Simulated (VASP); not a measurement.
Wanted: the native input for a VASP 6.6.1 run.

| Quantity | Value |
| --- | --- |
| Task | relaxation of cell and atoms |
| Functional | PBE |
| Dispersion | D3(BJ) |
| Potentials or basis | VASP PAW PBE potentials, release 64 (Li_sv, Se) |
| Cutoff | 600 eV |
| k mesh | 8 × 8 × 10 |
| Occupations | gaussian, width 0.1 eV |
| Spin | no spin polarisation |
| Dipole correction | no |
| Further INCAR settings | ALGO = Normal; EDIFF = 1e-06; IBRION = 2; EDIFFG = -0.01; NSW = 100; ISIF = 3 |

The structure of LiSe4 lies in POSCAR:

```
LiSe4
1.0
    5.3974257779      0.0000000000      0.0000000000
    0.0000000000      5.3974257779      0.0000000000
    0.0000000000      0.0000000000      3.8174345546
Li Se
1 4
Direct
    0.5000000000      0.5000000000      0.5000000000
    0.2421005842      0.7578994158      0.0000000000
    0.2421005842      0.2421005842      0.0000000000
    0.7578994158      0.7578994158      0.0000000000
    0.7578994158      0.2421005842      0.0000000000
```

These files were run (other wordings do the same):

INCAR

```
SYSTEM = LiSe4
PREC = Accurate
ENCUT = 600
EDIFF = 1E-6
ISMEAR = 0
SIGMA = 0.1
LREAL = .FALSE.
LASPH = .TRUE.
NELM = 100
ALGO = Normal
ISIF = 3
LWAVE = .FALSE.
LCHARG = .FALSE.
GGA = PE
IVDW = 12
IBRION = 2
NSW = 100
EDIFFG = -0.01
```

KPOINTS

```
Automatic mesh
0
G
  8 8 10
  0 0 0
```

Potentials or basis: VASP PAW PBE potentials, release 64 (Li_sv, Se).

The run is started by

```sh
$ cat potpaw_PBE.64/Li_sv/POTCAR potpaw_PBE.64/Se/POTCAR > POTCAR
$ mpirun -np 1 vasp_std > vasp.out
```

It gave:

```yaml
Relaxed_volume: 22.16 Å³/atom
Relaxed_cell: a = 5.380 Å, b = 5.380 Å, c = 3.828 Å, α = 90.00°, β = 90.00°, γ = 90.00°
Space_group_after_relaxing_to_0.05_Å: P4/mmm (No. 123)
Energy_gained_by_relaxing: 0.4 meV/atom
Ionic_steps: 5
Pressure_after_relaxing: 0.0 GPa
Largest_force_after_relaxing: 0.009 eV/Å
Dispersion_energy_per_atom: -0.325 eV
```

Caveat: the cutoff is under 1.25 times the usual one of these potentials, so pressure, stress and relaxed cells hold a basis-set (Pulay) error.

It took 9.1 min on 1 thread of Intel(R) Xeon(R) Platinum 8375C CPU @ 2.90GHz (Ice Lake) (shared host), peak memory 0.38 GiB.

Follow-up:

There is a warning in the output of the VASP run above:

```
Your highest band is occupied at some k-points! Unless you are
performing a calculation for an insulator or semiconductor, without
unoccupied bands, you have included TOO FEW BANDS!! Please increase
the parameter NBANDS in file INCAR to ensure that the highest band
is unoccupied at all k-points. It is always recommended to include
a few unoccupied bands to accelerate the convergence of
molecular-dynamics runs (even for insulators or semiconductors),
since the presence of unoccupied bands improves wavefunction
prediction and helps to suppress 'band-crossings'.
```

With 17 bands the highest one wasn't always empty. A run without an empty band can't tell whether further states should be occupied, and if they should, its results are off.

The run was repeated with this line in the INCAR, and nothing else changed:

```
NBANDS = 24
```

The warning no longer appears.

|  | first run | second run |
| --- | --- | --- |
| relaxed volume per atom (Å³) | 22.16 | 22.18 |
| relaxed length of the first cell vector (Å) | 5.380 | 5.381 |
| relaxed length of the third cell vector (Å) | 3.828 | 3.830 |

Here the values hardly move, which could only be known by checking.

Both runs used VASP 6.6.1, the later one in a build with local bug fixes. The second took 13 min on one core of an Intel Xeon Platinum 8375C, on a shared host.
